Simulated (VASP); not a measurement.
Crystal: Ga2SnSe.

```
CELL_PARAMETERS angstrom
8.99178 -0.04020 0.07311
-0.02010 4.50153 -0.03156
0.04741 -0.04093 5.83420
ATOMIC_POSITIONS crystal
Ga 0.99314 0.46595 0.26114
Ga 0.49274 0.48073 0.29535
Ga 0.25013 0.05451 0.74734
Ga 0.75583 0.02226 0.76041
Sn 0.24910 0.51204 0.49163
Sn 0.76740 0.48677 0.50516
Se 0.99721 0.04321 0.97613
Se 0.49223 0.02105 0.99919
```

The cell was built by a generator and needn't be a form met in nature.

* Program: VASP 6.6.1
* Task: relaxation of cell and atoms
* Functional: PBE
* Potentials or basis: VASP PAW PBE potentials, release 64 (Ga_d, Sn_d, Se)
* Cutoff: 520 eV
* k mesh: 3 × 5 × 4
* Occupations: gaussian, width 0.15 eV
* Spin: no spin polarisation

At the start: pressure 0.2 GPa; volume 29.51 Å³/atom.

**Question.** Where does the relaxation end?

**Answer.** Over 46 steps the energy falls by 92.4 meV/atom and the volume is 28.36 Å³/atom (-3.9 %); space group Pm (No. 6, to 0.05 Å).

Step by step:
```tsv
step	energy change (eV)	largest force (eV/Å)	pressure (GPa)	volume (Å³)
1	0.0000	2.2724	0.16	236.12
3	-0.4735	0.6555	-0.70	236.86
5	-0.6048	0.4978	0.43	228.81
7	-0.6907	0.3052	-0.08	229.12
9	-0.7189	0.1924	-0.09	228.63
11	-0.7209	0.1814	-0.08	228.45
13	-0.7274	0.1516	-0.15	227.46
15	-0.7301	0.1216	0.25	225.95
17	-0.7325	0.0540	0.54	226.14
19	-0.7329	0.1209	0.42	226.49
21	-0.7340	0.0663	0.15	226.46
23	-0.7360	0.1502	0.02	227.44
25	-0.7363	0.1244	0.21	227.27
27	-0.7365	0.1212	-0.01	227.49
29	-0.7376	0.0571	0.01	227.47
31	-0.7380	0.0538	0.02	227.45
33	-0.7380	0.0654	0.02	227.45
35	-0.7384	0.0532	-0.04	227.54
37	-0.7388	0.0328	0.05	227.56
39	-0.7392	0.0696	-0.05	227.13
41	-0.7393	0.0699	0.03	226.96
43	-0.7393	0.0602	0.17	226.93
45	-0.7394	0.0258	0.19	226.91
46	-0.7396	0.0260	0.14	226.89
```

Final structure:
```xyz
8
Lattice="8.8660 0.0041 -0.0036 0.0009 4.4342 0.0010 -0.0031 0.0027 5.7712" Properties=species:S:1:pos:R:3 pbc="T T T"
Ga    8.8622    2.2447    1.4935
Ga    4.4310    2.2295    1.5151
Ga    2.2207    0.1077    4.3134
Ga    6.6342    0.0394    4.3168
Sn    2.2092    2.3251    2.9085
Sn    6.6519    2.2555    2.9123
Se    8.8636    0.0427    0.0178
Se    4.4298    0.0362    0.0302
```

The PBE cell relaxation behind this (8 atoms in its input) took 15 min of wall time on 4 MPI ranks of Intel Xeon Platinum 8488C (Sapphire Rapids). Command: `mpirun -np 4 vasp_std > vasp.out`. The host was shared with other jobs.

Checking the settings:

There is a warning in the output of the VASP run above:

```
You have a (more or less) 'small supercell' and for smaller cells
it is recommended to use the reciprocal-space projection scheme!
The real-space optimization is not efficient for small cells and it
is also less accurate ...
Therefore, set LREAL=.FALSE. in the INCAR file.
```

LREAL = Auto evaluates the projectors on a real-space grid. That approximation is meant to save time in large cells, and LREAL = .FALSE. avoids its error.

So the calculation was run again with this line in the INCAR, and nothing else changed:

```
LREAL = .FALSE.
```

The warning no longer appears.

|  | first run | second run |
| --- | --- | --- |
| relaxed volume per atom (Å³) | 28.36 | 28.47 |
| relaxed length of the first cell vector (Å) | 8.866 | 8.883 |
| relaxed length of the second cell vector (Å) | 4.434 | 4.441 |
| relaxed length of the third cell vector (Å) | 5.771 | 5.775 |

Here the values hardly move, which could only be known by checking.

Both runs used VASP 6.6.1, the later one in a build with local bug fixes. The second took 42 min on one core of an Intel Xeon 6975P-C, on a shared host.
